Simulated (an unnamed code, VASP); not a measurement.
# GaAs: VASP beside the unnamed code

One calculation is typed for both programs; each brings its own data sets and cutoff. How far apart do they land?

Calculated with the unnamed code; plane waves, with VASP 6.6.1 beside it; G0W0 gap at PBE.

## Step 1: The starting structure

It takes space group F-43m (No. 216, cubic). The conventional cell has a = 5.654 Å, b = 5.654 Å, c = 5.654 Å, α = 90.00°, β = 90.00°, γ = 90.00°. Ga has 4 As at 2.45 Å nearest. Nearest to As lie 4 Ga at 2.45 Å. Farther neighbours are not listed.

Structure file:

```cif
data_structure
_symmetry_space_group_name_H-M 'P 1'
_symmetry_Int_Tables_number 1
_cell_length_a 3.9978
_cell_length_b 3.9978
_cell_length_c 3.9978
_cell_angle_alpha 60.000
_cell_angle_beta 60.000
_cell_angle_gamma 60.000
_cell_volume 45.18
loop_
_atom_site_label
_atom_site_type_symbol
_atom_site_fract_x
_atom_site_fract_y
_atom_site_fract_z
_atom_site_occupancy
Ga1 Ga 0.00000 0.00000 0.00000 1
As2 As 0.25000 0.25000 0.25000 1
```

## Step 2: VASP: G0W0 gap, PBE

Quasiparticle shifts depend on high empty states and on the cores, so they are the hardest test of two PAW sets.

Lines of VASP's logs that name or quote its potential files are left out.

File INCAR:

```
SYSTEM = GaAs
PREC = Accurate
ENCUT = 430
ISMEAR = 0
SIGMA = 0.01
LREAL = .FALSE.
GGA = PE
NBANDS = 176
ALGO = EVGW0
NELMGW = 1
ENCUTGW = 140
NOMEGA = 48
PRECFOCK = Fast
NBANDSGW = 24
LWAVE = .FALSE.
LCHARG = .FALSE.
```

File POSCAR:

```
GaAs
1.0
    0.0000000000      2.8268500000      2.8268500000
    2.8268500000      0.0000000000      2.8268500000
    2.8268500000      2.8268500000      0.0000000000
Ga As
1 1
Direct
    0.0000000000      0.0000000000      0.0000000000
    0.2500000000      0.2500000000      0.2500000000
```

File KPOINTS:

```
Automatic mesh
0
Gamma
6 6 6
0 0 0
```

Potentials, in the order of the species: Ga_d_GW and As_GW (PBE family, release 64).

On the command line:

```console
mpirun -np 8 vasp_std
```

Numbers of over 12 decimals in the logs are rounded to 6 here.

The program printed:

```text
[banner, memory and clock lines left out]
running    8 mpi-ranks, on    1 nodes
 distrk:  each k-point on    8 cores,    1 groups
 distr:  one band on    1 cores,    8 groups

 POSCAR found type information on POSCAR GaAs
 POSCAR found :  2 types and       2 ions
|                                                                             |
|           W    W    AA    RRRRR   N    N  II  N    N   GGGG   !!!           |
|           W    W   A  A   R    R  NN   N  II  NN   N  G    G  !!!           |
|           W    W  A    A  R    R  N N  N  II  N N  N  G       !!!           |
|           W WW W  AAAAAA  RRRRR   N  N N  II  N  N N  G  GGG   !            |
|           WW  WW  A    A  R   R   N   NN  II  N   NN  G    G                |
|           W    W  A    A  R    R  N    N  II  N    N   GGGG   !!!           |
|                                                                             |
|     For optimal performance we recommend to set                             |
|       NCORE = 2 up to number-of-cores-per-socket                            |
|     NCORE specifies how many cores store one orbital (NPAR=cpu/NCORE).      |
|     This setting can greatly improve the performance of VASP for DFT.       |
|     The default, NCORE=1 might be grossly inefficient on modern             |
|     multi-core architectures or massively parallel machines. Do your [...]  |
|     Unfortunately you need to use the default for GW and RPA                |
|     calculations (for HF NCORE is supported but not extensively tested      |
|     yet).                                                                   |
|                                                                             |

|                                                                             |
|           W    W    AA    RRRRR   N    N  II  N    N   GGGG   !!!           |
|           W    W   A  A   R    R  NN   N  II  NN   N  G    G  !!!           |
|           W    W  A    A  R    R  N N  N  II  N N  N  G       !!!           |
|           W WW W  AAAAAA  RRRRR   N  N N  II  N  N N  G  GGG   !            |
|           WW  WW  A    A  R   R   N   NN  II  N   NN  G    G                |
|           W    W  A    A  R    R  N    N  II  N    N   GGGG   !!!           |
|                                                                             |
|     The default for ENCUTGWSOFT is different in this version of VASP.       |
|     please manually set ENCUTGWSOFT =140 in the INCAR file.                 |
|                                                                             |

 LDA part: xc-table for (Slater+PW92), standard interpolation
 found WAVECAR, reading the header
 POSCAR, INCAR and KPOINTS ok, starting setup
 FFT: planning ... GRIDC
 FFT: planning ... GRID_SOFT
 FFT: planning ... GRID
 reading WAVECAR
 the WAVECAR file was read successfully
 initial charge from wavefunction

 The Fermi energy was updated, please check that it is located mid-gap
 values below the HOMO (VB) or above the LUMO (CB) will cause erroneous energies
 E-fermi :   4.1093

 calculate exact exchange contribution
 the WAVEDER file was read successfully
|                                                                             |
|           W    W    AA    RRRRR   N    N  II  N    N   GGGG   !!!           |
|           W    W   A  A   R    R  NN   N  II  NN   N  G    G  !!!           |
|           W    W  A    A  R    R  N N  N  II  N N  N  G       !!!           |
|           W WW W  AAAAAA  RRRRR   N  N N  II  N  N N  G  GGG   !            |
|           WW  WW  A    A  R   R   N   NN  II  N   NN  G    G                |
|           W    W  A    A  R    R  N    N  II  N    N   GGGG   !!!           |
|                                                                             |
|     Automatic setting of frequency mesh for GW failed. Frequency mesh       |
|     properly not suitable for determining QP energies. Consider             |
|     increasing number of kpoints.                                           |
|                                                                             |

energies w=
    0.000    0.000    0.250    0.000    0.499    0.000    0.746    0.000
    0.990    0.000    1.230    0.000    1.467    0.000    1.699    0.000
    1.926    0.000    2.150    0.000    2.369    0.000    2.585    0.000
    2.798    0.000    3.008    0.000    3.217    0.000    3.425    0.000
    3.632    0.000    3.841    0.000    4.051    0.000    4.263    0.000
    4.480    0.000    4.702    0.000    4.930    0.000    5.167    0.000
    5.414    0.000    5.672    0.000    5.945    0.000    6.235    0.000
    6.546    0.000    6.882    0.000    7.247    0.000    7.649    0.000
    8.094    0.000    8.593    0.000    9.160    0.000    9.809    0.000
   10.565    0.000   11.461    0.000   12.538    0.000   13.865    0.000
   15.540    0.000   17.723    0.000   20.684    0.000   24.924    0.000
   31.486    0.000   42.958    0.000   68.005    0.000  164.767    0.000
 responsefunction array rank=     176
 LDA part: xc-table for (Slater+PW92), standard interpolation

 allocating   6 responsefunctions rank=   176
 shmem allocating  48 responsefunctions rank=   176
 response function shared by NCSHMEM nodes    1
 Doing            6  frequencies on each core in blocks of           48
NQ=   1    0.0000    0.0000    0.0000,
|.........|.........|.........|.........|.........|.........|.........|.........
 performed        784000 updates of chi_q(r,r)
 total number of BLAS operations        179.24 Gflops
NQ=   2    0.1667    0.0000    0.0000,
|.........|.........|.........|.........|.........|.........|.........|.........
 performed       2142000 updates of chi_q(r,r)
 total number of BLAS operations        497.13 Gflops
NQ=   3    0.3333    0.0000    0.0000,
|.........|.........|.........|.........|.........|.........|.........|.........
 performed       3500000 updates of chi_q(r,r)
 total number of BLAS operations        815.02 Gflops
NQ=   4    0.5000    0.0000    0.0000,
|.........|.........|.........|.........|.........|.........|.........|.........
 performed       4656000 updates of chi_q(r,r)
 total number of BLAS operations       1076.08 Gflops
NQ=   5    0.1667    0.1667    0.0000,
|.........|.........|.........|.........|.........|.........|.........|.........
 performed       6014000 updates of chi_q(r,r)
 total number of BLAS operations       1386.58 Gflops
NQ=   6    0.3333    0.1667    0.0000,
|.........|.........|.........|.........|.........|.........|.........|.........
 performed       8099000 updates of chi_q(r,r)
 total number of BLAS operations       1863.08 Gflops
NQ=   7    0.5000    0.1667    0.0000,
|.........|.........|.........|.........|.........|.........|.........|.........
 performed      10184000 updates of chi_q(r,r)
 total number of BLAS operations       2333.96 Gflops
NQ=   8   -0.3333    0.1667    0.0000,
|.........|.........|.........|.........|.........|.........|.........|.........
 performed      12269000 updates of chi_q(r,r)
 total number of BLAS operations       2793.69 Gflops
NQ=   9   -0.1667    0.1667    0.0000,
|.........|.........|.........|.........|.........|.........|.........|.........
 performed      14084000 updates of chi_q(r,r)
 total number of BLAS operations       3184.25 Gflops
NQ=  10    0.3333    0.3333    0.0000,
|.........|.........|.........|.........|.........|.........|.........|.........
 performed      15442000 updates of chi_q(r,r)
 total number of BLAS operations       3498.43 Gflops
NQ=  11    0.5000    0.3333    0.0000,
|.........|.........|.........|.........|.........|.........|.........|.........
 performed      17527000 updates of chi_q(r,r)
 total number of BLAS operations       3992.00 Gflops
NQ=  12   -0.3333    0.3333    0.0000,
|.........|.........|.........|.........|.........|.........|.........|.........
 performed      19342000 updates of chi_q(r,r)
 total number of BLAS operations       4421.59 Gflops
NQ=  13    0.5000    0.5000    0.0000,
|.........|.........|.........|.........|.........|.........|.........|.........
 performed      20379000 updates of chi_q(r,r)
 total number of BLAS operations       4672.98 Gflops
NQ=  14    0.5000    0.3333    0.1667,
|.........|.........|.........|.........|.........|.........|.........|.........
 performed      22717000 updates of chi_q(r,r)
 total number of BLAS operations       5220.11 Gflops
NQ=  15   -0.3333    0.3333    0.1667,
|.........|.........|.........|.........|.........|.........|.........|.........
 performed      24920000 updates of chi_q(r,r)
 total number of BLAS operations       5741.67 Gflops
NQ=  16   -0.3333    0.5000    0.1667,
|.........|.........|.........|.........|.........|.........|.........|.........
 performed      26743000 updates of chi_q(r,r)
 total number of BLAS operations       6173.26 Gflops
 resolving degeneracies of screened two electron integrals

 calculate QP shifts <psi_nk| G(iteration)W_0 |psi_nk>: iteration 1
 entering main loop
```

From OUTCAR (step 2):

```text
ion  position               nearest neighbor table
   1  0.000  0.000  0.000-   2 2.45   2 2.45   2 2.45   2 2.45
   2  0.250  0.250  0.250-   1 2.45   1 2.45   1 2.45   1 2.45

  LATTYP: Found a face centered cubic cell.
 ALAT       =     5.6537000000

 Subroutine GETGRP returns: Found 24 space group operations
 (whereof 24 operations were pure point group operations)

The static configuration has the point symmetry T_d .

 Found     16 irreducible k-points:

   k-points           NKPTS =     16   k-points in BZ     NKDIM =    216   number of bands    NBANDS=    176

   dimension x,y,z NGX =    28 NGY =   28 NGZ =   28
   dimension x,y,z NGXF=    56 NGYF=   56 NGZF=   56

   ENCUT  =  430.0 eV  31.60 Ry    5.62 a.u.   6.76  6.76  6.76*2*pi/ulx,y,z

   NELECT =      18.0000    total number of electrons

  energy-cutoff  :      430.00
  volume of cell :       45.18
      direct lattice vectors                 reciprocal lattice vectors
     0.000000000  2.826850000  2.826850000    -0.176875321  0.176875321  0.176875321
     2.826850000  0.000000000  2.826850000     0.176875321 -0.176875321  0.176875321
     2.826850000  2.826850000  0.000000000     0.176875321  0.176875321 -0.176875321

 k-points in reciprocal lattice and weights: Automatic mesh
   0.00000000  0.00000000  0.00000000       0.005
   0.16666667  0.00000000  0.00000000       0.037
   0.33333333  0.00000000  0.00000000       0.037
   0.50000000  0.00000000  0.00000000       0.019
   0.16666667  0.16666667  0.00000000       0.028
   0.33333333  0.16666667  0.00000000       0.111
   0.50000000  0.16666667  0.00000000       0.111
  -0.33333333  0.16666667  0.00000000       0.111
  -0.16666667  0.16666667  0.00000000       0.056
[...]
-0.33333333  0.33333333  0.16666667       0.111
  -0.33333333  0.50000000  0.16666667       0.056

 E-fermi :   4.1093

 QP shifts <psi_nk| G(iteration)W_0 |psi_nk>: iteration 1
 for sc-GW calculations column KS-energies equals QP-energies in previous step
 and V_xc(KS)=  KS-energies - (<T + V_ion + V_H > + <T+V_H+V_ion>^1  + <V_x>^1)
 k-point   1 :       0.0000    0.0000    0.0000
  band No.  KS-energies  QP-energies   sigma(KS)   V_xc(KS)     V^pw_x(r,r')   Z            occupation Imag(sigma)
    ...
      6      -8.8725      -9.2830     -11.7904     -11.1370     -18.1143       0.6282       2.0000       0.7514
      7       3.8563       3.3547     -12.5085     -11.8420     -13.3788       0.7526       2.0000      -0.0706
      8       3.8563       3.3547     -12.5085     -11.8420     -13.3788       0.7526       2.0000      -0.0706
      9       3.8563       3.3547     -12.5085     -11.8420     -13.3788       0.7526       2.0000      -0.0706
     10       4.3623       4.7511     -10.9797     -11.4873      -7.5098       0.7659       0.0000      -0.2041
     11       7.5756       7.5830      -9.9998     -10.0096      -5.6704       0.7545       0.0000      -0.1955
     12       7.5756       7.5830      -9.9998     -10.0096      -5.6704       0.7545       0.0000      -0.1955
     13       7.5756       7.5830      -9.9998     -10.0096      -5.6704       0.7545       0.0000      -0.1955
    ...

 k-point   2 :       0.1667    0.0000    0.0000
  band No.  KS-energies  QP-energies   sigma(KS)   V_xc(KS)     V^pw_x(r,r')   Z            occupation Imag(sigma)
    ...
      6      -8.5522      -8.9932     -12.0177     -11.3268     -18.2458       0.6383       2.0000       0.7263
      7       1.1406       0.6917     -11.9771     -11.3648     -13.4851       0.7332       2.0000      -0.0602
      8       3.4748       2.9525     -12.3263     -11.6309     -13.2723       0.7512       2.0000      -0.0698
      9       3.4748       2.9525     -12.3263     -11.6309     -13.2723       0.7512       2.0000      -0.0698
     10       5.4794       5.6894     -10.5912     -10.8666      -6.9154       0.7625       0.0000      -0.1886
     11       8.1227       8.1482     -10.1318     -10.1660      -5.6575       0.7491       0.0000      -0.2037
     12       8.1227       8.1482     -10.1318     -10.1660      -5.6575       0.7491       0.0000      -0.2037
     13       8.5306       8.5960     -10.2820     -10.3694      -5.8201       0.7474       0.0000      -0.2073
    ...

 k-point   3 :       0.3333    0.0000    0.0000
  band No.  KS-energies  QP-energies   sigma(KS)   V_xc(KS)     V^pw_x(r,r')   Z            occupation Imag(sigma)
    ...
      6      -7.7250      -8.2053     -12.4744     -11.7460     -18.4265       0.6594       2.0000       0.6613
      7      -1.5267      -2.0772     -11.6218     -10.8424     -14.5165       0.7062       2.0000       0.0602
      8       2.9279       2.3746     -12.1796     -11.4385     -13.3208       0.7465       2.0000      -0.0659
      9       2.9279       2.3746     -12.1796     -11.4385     -13.3208       0.7465       2.0000      -0.0659
     10       5.0622       5.2183     -10.2304     -10.4336      -6.5625       0.7680       0.0000      -0.1914
     11       8.5407       8.5428      -9.8895      -9.8923      -5.2961       0.7478       0.0000      -0.2100
     12       8.5407       8.5428      -9.8895      -9.8923      -5.2961       0.7478       0.0000      -0.2100
     13      11.0984      11.1386      -9.8282      -9.8831      -4.4973       0.7337       0.0000      -0.3087
    ...

 k-point   4 :       0.5000    0.0000    0.0000
  band No.  KS-energies  QP-energies   sigma(KS)   V_xc(KS)     V^pw_x(r,r')   Z            occupation Imag(sigma)
    ...
      6      -7.1077      -7.5921     -12.8597     -12.1357     -18.6086       0.6690       2.0000       0.6053
      7      -2.7879      -3.3711     -11.2505     -10.4146     -14.7251       0.6977       2.0000       0.1615
      8       2.7126       2.1479     -12.1428     -11.3841     -13.3691       0.7443       2.0000      -0.0640
      9       2.7126       2.1479     -12.1428     -11.3841     -13.3691       0.7443       2.0000      -0.0640
     10       4.8459       4.9890     -10.2137     -10.3998      -6.5996       0.7686       0.0000      -0.1934
     11       8.4804       8.4552      -9.6933      -9.6598      -5.1386       0.7504       0.0000      -0.2070
     12       8.4804       8.4552      -9.6933      -9.6598      -5.1386       0.7504       0.0000      -0.2070
     13      11.6025      11.3663      -7.9599      -7.6431      -2.6371       0.7451       0.0000      -0.2871
    ...

[... 4 further parts left out ...]
```

## Does the coarse frequency grid matter?

The log of VASP's run of step 2 flags a fault:

```text
 -----------------------------------------------------------------------------
|                                                                             |
|           W    W    AA    RRRRR   N    N  II  N    N   GGGG   !!!           |
|           W    W   A  A   R    R  NN   N  II  NN   N  G    G  !!!           |
|           W    W  A    A  R    R  N N  N  II  N N  N  G       !!!           |
|           W WW W  AAAAAA  RRRRR   N  N N  II  N  N N  G  GGG   !            |
|           WW  WW  A    A  R   R   N   NN  II  N   NN  G    G                |
|           W    W  A    A  R    R  N    N  II  N    N   GGGG   !!!           |
|                                                                             |
|     Automatic setting of frequency mesh for GW failed. Frequency mesh       |
|     properly not suitable for determining QP energies. Consider             |
|     increasing number of kpoints.                                           |
|                                                                             |
 -----------------------------------------------------------------------------
```

With NOMEGA = 48 and the range left to VASP, the grid reaches 165 eV, and near 10 eV its points lie 0.76 eV apart. Its first step, 0.25 eV, is too large beside a starting gap of 0.51 eV. The warning suggests more k points, but the grid itself can be refined on the same mesh. A coarse grid also brings a wide broadening, because the default CSHIFT goes as OMEGAMAX/NOMEGA, and that shifts the quasiparticle levels.

The rerun takes more frequencies, sets the end of the grid's dense part (OMEGAMAX), and fixes CSHIFT so that grid and broadening can be tested one at a time. After a fresh ground state and empty bands, the GW step runs with these changes:

```diff
-NOMEGA = 48
+NOMEGA = 384
+MAXMEM = 1400
+OMEGAMAX = 30
+CSHIFT = 0.2
```

MAXMEM only caps each rank's memory. Started by `mpirun -np 8 vasp_std`, it gives these band edges in OUTCAR:

```text
 k-point   1 :       0.0000    0.0000    0.0000
  band No.  KS-energies  QP-energies   sigma(KS)   V_xc(KS)     V^pw_x(r,r')   Z            occupation Imag(sigma)
    ...
      9       3.8563       3.3879     -12.4651     -11.8420     -13.3788       0.7517       2.0000       0.0142
     10       4.3623       4.7574     -10.9680     -11.4873      -7.5098       0.7609       0.0000      -0.0630
```

One finer run alone wouldn't show convergence, so it is part of a series:

| run | NOMEGA | OMEGAMAX (eV) | CSHIFT (eV) | spacing near 10 eV (eV) | grid warning | gap (eV) |
| --- | --- | --- | --- | --- | --- | --- |
| first run | 48 | default | default | 0.76 | yes | 1.396 |
| the same again | 48 | default | default | 0.76 | yes | 1.396 |
| test | 192 | 30 | 0.4 | 0.19 | no | 1.409 |
| test | 192 | 30 | 0.2 | 0.19 | no | 1.371 |
| rerun | 384 | 30 | 0.2 | 0.15 | no | 1.369 |
| test | 384 | 30 | 0.1 | 0.15 | no | 1.354 |

Doubling the grid from 192 to 384 points moves the gap by 2 meV, and the warning is gone. Halving the broadening from 0.4 to 0.2 eV moves it by 38 meV, and halving it again by 15 meV. So the frequency integration is now good to about 0.04 eV. The first run was on 8 MPI ranks of AMD EPYC 7R43 (Zen 3), shared host. The new runs used another build of VASP 6.6.1, on 8 MPI ranks of AMD EPYC (Zen 4) in a virtual machine, shared host.

The gap goes from 1.396 to 1.369 eV. So the coarse grid happened to matter little here, which only the rerun could show. The reruns keep the bands, response cutoff and k mesh of the first, so they say nothing about convergence in those.

(Part 1 of 2 ends here.)

[Lines on the potential files, build, host, timing and source positions are cut from VASP's logs without a mark.]

[Logs are printed without paths, hosts, clocks, repeated set-up lines and the standing remarks that a program may print on its own settings, such as how far it seeks lower states.]

[Hosts, paths, dates, database ids (printed as entryN), source tags and the programs' standing remarks are cut or masked in the printed files.]
